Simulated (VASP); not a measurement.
# Quasiparticle energies of GaN in VASP, part 2 of 3

Wanted: how far GW moves the Kohn-Sham levels of GaN. The cell is of the zinc-blende type, one of the forms listed for this formula, which need not be the common one. The start is a computed cell from the Materials Project.

VASP 6.6.1, plane waves and PAW; the level of theory is named at each step.

So far. Step 2 (Ground state, k-mesh 4×4×4): The cell has a gap of 1.70 eV on mesh and path and a pressure of +3.5 GPa, which holds the misfit of the given cell and coordinates with this functional, and any error of cutoff, mesh and data sets. Spin-orbit coupling is left out, which can shift or reorder these edges. Step 3 (Empty bands, k-mesh 4×4×4): WAVECAR now holds 56 bands for 18 electrons. Its independent-particle dielectric tensor has xx, yy, zz = 10.2, 10.2, 10.2 on this mesh.

**4. G0W0, k-mesh 4×4×4**

This step: G0W0 on PBE; plane waves and PAW (Ga_d_GW, N_GW) (VASP 6.6.1).

One pass of GW corrects the levels to first order, with G and W from the starting orbitals.

Input file INCAR:

```
SYSTEM = GaN
PREC = Accurate
ENCUT = 450
ISMEAR = 0
SIGMA = 0.01
LREAL = .FALSE.
GGA = PE
NBANDS = 56
ALGO = EVGW0
NELMGW = 1
ENCUTGW = 100
NOMEGA = 48
PRECFOCK = Fast
NBANDSGW = 24
LWAVE = .FALSE.
LCHARG = .FALSE.
```

Input file POSCAR:

```
GaN
1.0
    0.0000000000      2.2535006075      2.2535006075
    2.2535006075      0.0000000000      2.2535006075
    2.2535006075      2.2535006075      0.0000000000
Ga N
1 1
Direct
    0.0000000000      0.0000000000      0.0000000000
    0.7500000000      0.7500000000      0.7500000000
```

Input file KPOINTS:

```
Automatic mesh
0
Gamma
4 4 4
0 0 0
```

PAW data sets: Ga_d_GW and N_GW (PBE family, release 64).

Started as:

```sh
$ mpirun -np 8 vasp_std
```

The program printed:

```text
[banner, memory and clock lines left out]
running    8 mpi-ranks, on    1 nodes
 distrk:  each k-point on    8 cores,    1 groups
 distr:  one band on    1 cores,    8 groups

 POSCAR found type information on POSCAR GaN
 POSCAR found :  2 types and       2 ions
 [... a notice as in an earlier step ...]

|                                                                             |
|           W    W    AA    RRRRR   N    N  II  N    N   GGGG   !!!           |
|           W    W   A  A   R    R  NN   N  II  NN   N  G    G  !!!           |
|           W    W  A    A  R    R  N N  N  II  N N  N  G       !!!           |
|           W WW W  AAAAAA  RRRRR   N  N N  II  N  N N  G  GGG   !            |
|           WW  WW  A    A  R   R   N   NN  II  N   NN  G    G                |
|           W    W  A    A  R    R  N    N  II  N    N   GGGG   !!!           |
|                                                                             |
|     The default for ENCUTGWSOFT is different in this version of VASP.       |
|     please manually set ENCUTGWSOFT =100 in the INCAR file.                 |
|                                                                             |

 LDA part: xc-table for (Slater+PW92), standard interpolation
 found WAVECAR, reading the header
 POSCAR, INCAR and KPOINTS ok, starting setup
 FFT: planning ... GRIDC
 FFT: planning ... GRID_SOFT
 FFT: planning ... GRID
 reading WAVECAR
 the WAVECAR file was read successfully
 initial charge from wavefunction
 available memory per node:     61.54 GB, setting MAXMEM to     63016

 The Fermi energy was updated, please check that it is located mid-gap
 values below the HOMO (VB) or above the LUMO (CB) will cause erroneous energies
 E-fermi :   5.9930

 calculate exact exchange contribution
 the WAVEDER file was read successfully
energies w=
    0.000    0.000    0.748    0.000    1.493    0.000    2.232    0.000
    2.962    0.000    3.682    0.000    4.390    0.000    5.086    0.000
    5.769    0.000    6.439    0.000    7.097    0.000    7.744    0.000
[... 6 lines left out ...]
   30.520    0.000   32.879    0.000   35.671    0.000   39.037    0.000
   43.183    0.000   48.418    0.000   55.243    0.000   64.506    0.000
   77.782    0.000   98.348    0.000  134.358    0.000  213.262    0.000
 responsefunction array rank=      64
 LDA part: xc-table for (Slater+PW92), standard interpolation

 min. memory requirement per mpi rank     59.3 MB, per node    474.2 MB

 allocating   6 responsefunctions rank=    64
 shmem allocating  48 responsefunctions rank=    64
 response function shared by NCSHMEM nodes    1
 Doing            6  frequencies on each core in blocks of           48
NQ=   1    0.0000    0.0000    0.0000,
|.........|.........|.........|.........|.........|.........|.........|.........
 performed         75000 updates of chi_q(r,r)
[... 26 lines left out ...]
|.........|.........|.........|.........|.........|.........|.........|.........
 performed       1160000 updates of chi_q(r,r)
 total number of BLAS operations         26.66 Gflops
 resolving degeneracies of screened two electron integrals

 calculate QP shifts <psi_nk| G(iteration)W_0 |psi_nk>: iteration 1
 entering main loop
```

Run time: 8.8 s. Hardware: 8 MPI ranks of Intel Xeon Platinum 8488C (Sapphire Rapids), shared host; peak memory 0.95 GiB.

OUTCAR, selected parts (step 4):

```text
The static configuration has the point symmetry T_d .

 Found      8 irreducible k-points:

   k-points           NKPTS =      8   k-points in BZ     NKDIM =     64   number of bands    NBANDS=     56

   NELECT =      18.0000    total number of electrons

 E-fermi :   5.9930

 QP shifts <psi_nk| G(iteration)W_0 |psi_nk>: iteration 1
 for sc-GW calculations column KS-energies equals QP-energies in previous step
 and V_xc(KS)=  KS-energies - (<T + V_ion + V_H > + <T+V_H+V_ion>^1  + <V_x>^1)
 k-point   1 :       0.0000    0.0000    0.0000
  band No.  KS-energies  QP-energies   sigma(KS)   V_xc(KS)     V^pw_x(r,r')   Z            occupation Imag(sigma)
    ...
      6      -8.0792     -11.3906     -26.3625     -21.8068     -35.1914       0.7269       2.0000       0.2031
      7       5.1406       4.8418     -18.1245     -17.7294     -21.5295       0.7562       2.0000       0.1077
      8       5.1406       4.8418     -18.1245     -17.7294     -21.5295       0.7562       2.0000       0.1077
      9       5.1406       4.8418     -18.1245     -17.7294     -21.5295       0.7562       2.0000       0.1077
     10       6.8453       7.5580     -12.4506     -13.3575      -8.7499       0.7859       0.0000      -0.0917
     11      15.3934      16.1843     -10.4135     -11.4239      -5.3195       0.7828       0.0000      -0.1542
     12      15.3934      16.1843     -10.4135     -11.4239      -5.3195       0.7828       0.0000      -0.1542
     13      15.3934      16.1843     -10.4135     -11.4239      -5.3195       0.7828       0.0000      -0.1542
    ...

 k-point   2 :       0.2500    0.0000    0.0000
  band No.  KS-energies  QP-energies   sigma(KS)   V_xc(KS)     V^pw_x(r,r')   Z            occupation Imag(sigma)
    ...
      6      -8.0177     -10.8868     -24.4038     -20.4368     -33.0106       0.7232       2.0000       0.3598
      7       1.2679       0.5950     -16.0617     -15.1516     -19.9361       0.7394       2.0000       0.1578
      8       4.6193       4.2647     -17.6908     -17.2217     -21.1445       0.7559       2.0000       0.1096
      9       4.6193       4.2647     -17.6908     -17.2217     -21.1445       0.7559       2.0000       0.1096
     10       9.1848      10.0349     -12.5953     -13.6880      -8.5462       0.7779       0.0000      -0.1054
     11      13.8967      14.8064     -11.6392     -12.8257      -6.6529       0.7667       0.0000      -0.1564
     12      15.8510      16.6377     -10.6483     -11.6619      -5.4303       0.7762       0.0000      -0.1771
     13      15.8510      16.6377     -10.6483     -11.6619      -5.4303       0.7762       0.0000      -0.1771
    ...

 k-point   3 :       0.5000    0.0000    0.0000
  band No.  KS-energies  QP-energies   sigma(KS)   V_xc(KS)     V^pw_x(r,r')   Z            occupation Imag(sigma)
    ...
      6      -6.8008      -9.1227     -23.1291     -19.9090     -31.4122       0.7211       2.0000       0.4487
      7      -1.9214      -2.6835     -14.0372     -12.9728     -18.6141       0.7160       2.0000       0.3191
      8       4.1709       3.7762     -17.3740     -16.8498     -20.8972       0.7531       2.0000       0.1157
      9       4.1709       3.7762     -17.3740     -16.8498     -20.8972       0.7531       2.0000       0.1157
     10       9.7499      10.5604     -11.5326     -12.5594      -7.2095       0.7893       0.0000      -0.1102
     11      13.8566      14.8043     -12.8186     -14.0994      -7.5298       0.7399       0.0000      -0.1865
     12      15.4497      16.1211     -10.5109     -11.3706      -5.4401       0.7809       0.0000      -0.1689
     13      15.4497      16.1211     -10.5109     -11.3706      -5.4401       0.7809       0.0000      -0.1689
    ...

[... 7 parts as in an earlier step ...]

[... 5 further parts left out ...]
```

This step gave:

| Quantity | Value |
| --- | --- |
| quasiparticle gap on the mesh | 2.716 eV |
| smallest direct quasiparticle gap on the mesh | 2.716 eV |
| gap of the starting orbitals on the mesh | 1.705 eV |

GW takes the gap from 1.705 to 2.716 eV. Spin-orbit coupling is left out. The value holds for 56 bands, ENCUTGW = 100 eV and this mesh, and isn't shown to be converged in them.

**5. Ground state, k-mesh 6×6×6**

This step: PBE; plane waves and PAW (Ga_d_GW, N_GW) (VASP 6.6.1).

The orbitals come from a self-consistent PBE run. EDIFF is tight for accurate orbitals, and a narrow smearing avoids fractional occupations.

Input file INCAR:

```
SYSTEM = GaN
PREC = Accurate
ENCUT = 450
EDIFF = 1E-08
NELM = 100
ISMEAR = 0
SIGMA = 0.01
LREAL = .FALSE.
ALGO = Normal
GGA = PE
NBANDS = 15
LORBIT = 11
LWAVE = .TRUE.
LCHARG = .FALSE.
KPAR = 8
```

POSCAR is that of step 4.

Input file KPOINTS:

```
Automatic mesh
0
Gamma
6 6 6
0 0 0
```

Started as:

```sh
$ mpirun -np 8 vasp_std
```

The program printed:

```text
[banner, memory and clock lines left out]
running    8 mpi-ranks, on    1 nodes
[...]
[... a notice as in an earlier step ...]

 LDA part: xc-table for (Slater+PW92), standard interpolation
 POSCAR, INCAR and KPOINTS ok, starting setup
[...]
entering main loop
       N       E                     dE             d eps       ncg     rms          rms(c)
DAV:   1     0.133275716161E+03    0.13328E+03   -0.10460E+04   512   0.172E+03
DAV:   2    -0.467322059083E+01   -0.13795E+03   -0.13111E+03   557   0.389E+02
DAV:   3    -0.139639678381E+02   -0.92907E+01   -0.92406E+01   592   0.108E+02
DAV:   4    -0.141276028191E+02   -0.16363E+00   -0.16361E+00   593   0.162E+01
[...]
DAV:  12    -0.121252376085E+02   -0.16030E-05   -0.74257E-06   529   0.321E-02    0.312E-03
DAV:  13    -0.121252374449E+02    0.16364E-06   -0.54665E-07   720   0.105E-02    0.367E-04
DAV:  14    -0.121252374473E+02   -0.24525E-08   -0.21138E-08   521   0.218E-03
   1 F= -.12125237E+02 E0= -.12125237E+02  d E =-.121979E-13
 writing wavefunctions
```

Wall time 4.2 s (8 MPI ranks); peak memory 1 GiB; 8.8 s of CPU time.

From OUTCAR (step 5):

```text
  Total        0.4962131      0.4962131      0.4962131     -0.0000000     -0.0000000     -0.0000000
  in kB       34.7356783     34.7356783     34.7356783     -0.0000000     -0.0000000     -0.0000000
  external PRESSURE =      34.7356783 kB  Pullay stress =       0.0000000 kB

 POSITION                                       TOTAL-FORCE (eV/Angst)
 -----------------------------------------------------------------------------------
      0.00000      0.00000      0.00000        -0.000000     -0.000000     -0.000000
      3.38025      3.38025      3.38025         0.000000      0.000000      0.000000
 -----------------------------------------------------------------------------------
    total drift:                               -0.000016     -0.000016     -0.000016

  FREE ENERGIE OF THE ION-ELECTRON SYSTEM (eV)
  ---------------------------------------------------
  free  energy   TOTEN  =       -12.1252374473 eV

  energy  without entropy=      -12.1252374473  energy(sigma->0) =      -12.12523745

[... 1 part as in an earlier step ...]

[... 2 further parts left out ...]
[key lines of the parts left out:]
E-fermi :   5.1453
```

The cell has a gap of 1.72 eV on this mesh and a pressure of +3.5 GPa, which holds the misfit of the given cell and coordinates with this functional, and any error of cutoff, mesh and data sets. Spin-orbit coupling is left out, which can shift or reorder these edges.

**6. Empty bands, k-mesh 6×6×6**

The empty bands are made again, for the run that follows.

Input file INCAR:

```
SYSTEM = GaN
PREC = Accurate
ENCUT = 450
ISMEAR = 0
SIGMA = 0.01
LREAL = .FALSE.
GGA = PE
NBANDS = 56
ALGO = Exact
NELM = 1
LWAVE = .TRUE.
LCHARG = .FALSE.
LOPTICS = .TRUE.
NEDOS = 1000
CSHIFT = 0.1
```

POSCAR is that of step 5.

KPOINTS is that of step 5.

Started as:

```sh
$ mpirun -np 8 vasp_std
```

The program printed:

```text
[... set-up lines as in an earlier step ...]
 entering main loop
       N       E                     dE             d eps       ncg     rms          rms(c)
DIA:   1    -0.121252374665E+02   -0.12125E+02    0.00000E+00     0   0.000E+00
   1 F= -.12125237E+02 E0= -.12125237E+02  d E =-.156233E-18
 writing wavefunctions
 optical routines
 imaginary and real dielectric function
 recalculating local potential from charge density
 direction            1
 direction            2
 direction            3
```

Elapsed: 4.8 s, on 8 MPI ranks; peak memory 0.87 GiB; 14 s of CPU time.

OUTCAR, selected parts (step 6):

```text
  Total        0.4964145      0.4964145      0.4964145      0.0000000      0.0000000      0.0000000
  in kB       34.7497782     34.7497782     34.7497782      0.0000000      0.0000000      0.0000000
  external PRESSURE =      34.7497782 kB  Pullay stress =       0.0000000 kB

  FREE ENERGIE OF THE ION-ELECTRON SYSTEM (eV)
  ---------------------------------------------------
  free  energy   TOTEN  =       -12.1252374665 eV

  energy  without entropy=      -12.1252374665  energy(sigma->0) =      -12.12523747

[... 2 parts as in an earlier step ...]

[... 2 further parts left out ...]
[key lines of the parts left out:]
E-fermi :   5.1560
```

**7. G0W0, k-mesh 6×6×6**

This step: G0W0 on PBE; plane waves and PAW (Ga_d_GW, N_GW) (VASP 6.6.1).

The mesh goes to 6×6×6.

Input file INCAR:

```
SYSTEM = GaN
PREC = Accurate
ENCUT = 450
ISMEAR = 0
SIGMA = 0.01
LREAL = .FALSE.
GGA = PE
NBANDS = 56
ALGO = EVGW0
NELMGW = 1
ENCUTGW = 100
NOMEGA = 48
PRECFOCK = Fast
NBANDSGW = 24
LWAVE = .FALSE.
LCHARG = .FALSE.
```

POSCAR is that of step 6.

KPOINTS is that of step 6.

Started as:

```sh
$ mpirun -np 8 vasp_std
```

The program printed:

```text
[banner, memory and clock lines left out]
running    8 mpi-ranks, on    1 nodes
[...]
[... a notice as in an earlier step ...]

 [... a notice as in an earlier step ...]

 LDA part: xc-table for (Slater+PW92), standard interpolation
 found WAVECAR, reading the header
 POSCAR, INCAR and KPOINTS ok, starting setup
[...]
reading WAVECAR
 the WAVECAR file was read successfully
 initial charge from wavefunction
 available memory per node:     61.36 GB, setting MAXMEM to     62834

 The Fermi energy was updated, please check that it is located mid-gap
 values below the HOMO (VB) or above the LUMO (CB) will cause erroneous energies
 E-fermi :   5.9591

 calculate exact exchange contribution
 the WAVEDER file was read successfully
energies w=
    0.000    0.000    0.757    0.000    1.511    0.000    2.258    0.000
    2.997    0.000    3.726    0.000    4.443    0.000    5.147    0.000
    5.837    0.000    6.515    0.000    7.181    0.000    7.836    0.000
[...]
total number of BLAS operations        121.44 Gflops
NQ=  12   -0.3333    0.3333    0.0000,
|.........|.........|.........|.........|.........|.........|.........|.........
[... 15 lines left out ...]
|.........|.........|.........|.........|.........|.........|.........|.........
 performed       8122000 updates of chi_q(r,r)
 total number of BLAS operations        178.87 Gflops
 resolving degeneracies of screened two electron integrals

 calculate QP shifts <psi_nk| G(iteration)W_0 |psi_nk>: iteration 1
 entering main loop
```

The job ended after 38 s (8 MPI ranks; peak memory 1.3 GiB; 4.6 min of CPU time).

OUTCAR, selected parts (step 7):

```text
 QP shifts <psi_nk| G(iteration)W_0 |psi_nk>: iteration 1
 for sc-GW calculations column KS-energies equals QP-energies in previous step
 and V_xc(KS)=  KS-energies - (<T + V_ion + V_H > + <T+V_H+V_ion>^1  + <V_x>^1)
 k-point   1 :       0.0000    0.0000    0.0000
  band No.  KS-energies  QP-energies   sigma(KS)   V_xc(KS)     V^pw_x(r,r')   Z            occupation Imag(sigma)
    ...
      6      -8.0769     -11.4958     -26.4520     -21.8074     -35.1863       0.7361       2.0000       0.1917
      7       5.0978       4.7589     -18.1733     -17.7320     -21.3412       0.7678       2.0000       0.0885
      8       5.0978       4.7589     -18.1733     -17.7320     -21.3412       0.7678       2.0000       0.0885
      9       5.0978       4.7589     -18.1733     -17.7320     -21.3412       0.7678       2.0000       0.0885
     10       6.8203       7.5765     -12.4158     -13.3584      -9.0917       0.8022       0.0000      -0.0717
     11      15.3897      16.2629     -10.3300     -11.4287      -5.3700       0.7947       0.0000      -0.1418
     12      15.3897      16.2629     -10.3300     -11.4287      -5.3700       0.7947       0.0000      -0.1418
     13      15.3897      16.2629     -10.3300     -11.4287      -5.3700       0.7947       0.0000      -0.1418
    ...

[... 1 part as in an earlier step ...]

[... 2 further parts left out ...]
[key lines of the parts left out:]
E-fermi :   5.9591
```

The gap is now 2.818 eV, +101 meV against the GW run before. Spin-orbit coupling is left out.

**8. Ground state, k-mesh 8×8×8**

This step: PBE; plane waves and PAW (Ga_d_GW, N_GW) (VASP 6.6.1).

The comparison at this point.

Input file INCAR:

```
SYSTEM = GaN
PREC = Accurate
ENCUT = 450
EDIFF = 1E-08
NELM = 100
ISMEAR = 0
SIGMA = 0.01
LREAL = .FALSE.
ALGO = Normal
GGA = PE
NBANDS = 15
LORBIT = 11
LWAVE = .TRUE.
LCHARG = .FALSE.
KPAR = 8
```

POSCAR is that of step 7.

Input file KPOINTS:

```
Automatic mesh
0
Gamma
8 8 8
0 0 0
```

Started as:

```sh
$ mpirun -np 8 vasp_std
```

The program printed:

```text
[... set-up lines as in an earlier step ...]
 entering main loop
       N       E                     dE             d eps       ncg     rms          rms(c)
DAV:   1     0.118395189681E+03    0.11840E+03   -0.10498E+04   965   0.176E+03
DAV:   2    -0.578419638007E+01   -0.12418E+03   -0.11832E+03   933   0.366E+02
DAV:   3    -0.139923376614E+02   -0.82081E+01   -0.81555E+01  1164   0.106E+02
DAV:   4    -0.141285688508E+02   -0.13623E+00   -0.13620E+00   962   0.150E+01
[...]
DAV:  12    -0.121288785794E+02   -0.16160E-05   -0.76748E-06  1017   0.336E-02    0.315E-03
DAV:  13    -0.121288784092E+02    0.17026E-06   -0.55015E-07  1313   0.100E-02    0.372E-04
DAV:  14    -0.121288784140E+02   -0.48149E-08   -0.19860E-08   904   0.213E-03
   1 F= -.12128878E+02 E0= -.12128878E+02  d E =-.560737E-61
 writing wavefunctions
```

It took 4.2 s on 8 MPI ranks; peak memory 1.1 GiB; 11 s of CPU time.

From OUTCAR (step 8):

```text
  Total        0.4984504      0.4984504      0.4984504      0.0000000      0.0000000      0.0000000
  in kB       34.8922942     34.8922942     34.8922942      0.0000000      0.0000000      0.0000000
  external PRESSURE =      34.8922942 kB  Pullay stress =       0.0000000 kB

  FREE ENERGIE OF THE ION-ELECTRON SYSTEM (eV)
  ---------------------------------------------------
  free  energy   TOTEN  =       -12.1288784140 eV

  energy  without entropy=      -12.1288784140  energy(sigma->0) =      -12.12887841

[... 2 parts as in an earlier step ...]

[... 2 further parts left out ...]
[key lines of the parts left out:]
E-fermi :   5.2077
```

The cell has a gap of 1.72 eV on this mesh and a pressure of +3.5 GPa, which holds the misfit of the given cell and coordinates with this functional, and any error of cutoff, mesh and data sets. Spin-orbit coupling is left out, which can shift or reorder these edges.

**A fault in the set-up: too few frequencies**

One setting of the run of step 4 needs a second look, although the log doesn't warn of it: the frequency grid. NOMEGA = 48 has to cover frequencies up to 213 eV, and near 10 eV its points are 0.62 eV apart. A coarse grid also brings a wide broadening, because the default CSHIFT goes as OMEGAMAX/NOMEGA, and that shifts the quasiparticle levels.

The rerun takes more frequencies, sets the end of the grid's dense part (OMEGAMAX), and fixes CSHIFT so that grid and broadening can be tested one at a time. After a fresh ground state and empty bands, the GW step runs with these changes:

```diff
-NOMEGA = 48
+NOMEGA = 384
+MAXMEM = 1400
+OMEGAMAX = 30
+CSHIFT = 0.2
```

MAXMEM only caps each rank's memory. Started by `mpirun -np 4 vasp_std`, it gives these band edges in OUTCAR:

```text
 k-point   1 :       0.0000    0.0000    0.0000
  band No.  KS-energies  QP-energies   sigma(KS)   V_xc(KS)     V^pw_x(r,r')   Z            occupation Imag(sigma)
    ...
      9       5.1406       4.8612     -18.1025     -17.7293     -21.5295       0.7487       2.0000       0.0424
     10       6.8453       7.5356     -12.4663     -13.3575      -8.7499       0.7745       0.0000      -0.0426
```

All runs of the test:

| run | NOMEGA | OMEGAMAX (eV) | CSHIFT (eV) | spacing near 10 eV (eV) | gap (eV) | wall time |
| --- | --- | --- | --- | --- | --- | --- |
| first run | 48 | default | default | 0.62 | 2.716 | 8.8 s |
| the same again | 48 | default | default | 0.62 | 2.716 | 21 s |
| test | 192 | 30 | 0.4 | 0.30 | 2.701 | 21 s |
| test | 192 | 30 | 0.2 | 0.30 | 2.671 | 20 s |
| rerun | 384 | 30 | 0.2 | 0.15 | 2.674 | 23 s |

Doubling the grid from 192 to 384 points moves the gap by 4 meV. Halving the broadening from 0.4 to 0.2 eV moves it by 31 meV. That leaves about 0.03 eV of doubt from the frequency integration. Differences are taken before rounding. The first run was on 8 MPI ranks of Intel Xeon Platinum 8488C (Sapphire Rapids), shared host. The new runs used another build of VASP 6.6.1, on 4 MPI ranks of AMD EPYC (Zen 3) in a virtual machine, shared host.

Each of these GW runs was repeated in this way:

| run | first gap (eV) | rerun (eV) | change (eV) | NOMEGA | last doubling (eV) | wall time, on various hosts |
| --- | --- | --- | --- | --- | --- | --- |
| G0W0 on PBE, 4×4×4 mesh (step 4) | 2.716 | 2.674 | -0.042 | 48 → 384 | +0.004 | 8.8 s (8 ranks) → 23 s (4 ranks) |
| G0W0 on PBE, 6×6×6 mesh (step 7) | 2.818 | 2.790 | -0.027 | 48 → 384 | +0.001 | 38 s (8 ranks) → 4.7 min (8 ranks) |

The coarse grids put every gap too high, by 0.03 to 0.04 eV. The reruns' values replace them. Differences between these gaps change by up to 0.014 eV. Anything else that rests on VASP's first quasiparticle levels still carries the first grid's error. The reruns keep the bands, response cutoff and k mesh of the first, so they say nothing about convergence in those.

(Part 2 of 3 ends here.)

[Lines on the potential files, build, host, timing and source positions are cut from VASP's logs without a mark.]

[Logs are printed without paths, hosts, clocks, repeated set-up lines and the standing remarks that a program may print on its own settings, such as how far it seeks lower states.]

[Hosts, paths, dates, database ids (printed as entryN), source tags and the programs' standing remarks are cut or masked in the printed files.]

[Pressures printed for these runs are not shown converged in the cutoff: they can be off by several GPa and have the wrong sign.]

[In band tables of VASP the shares of atoms and orbitals are scaled to a sum of 1 inside the atoms' spheres.]
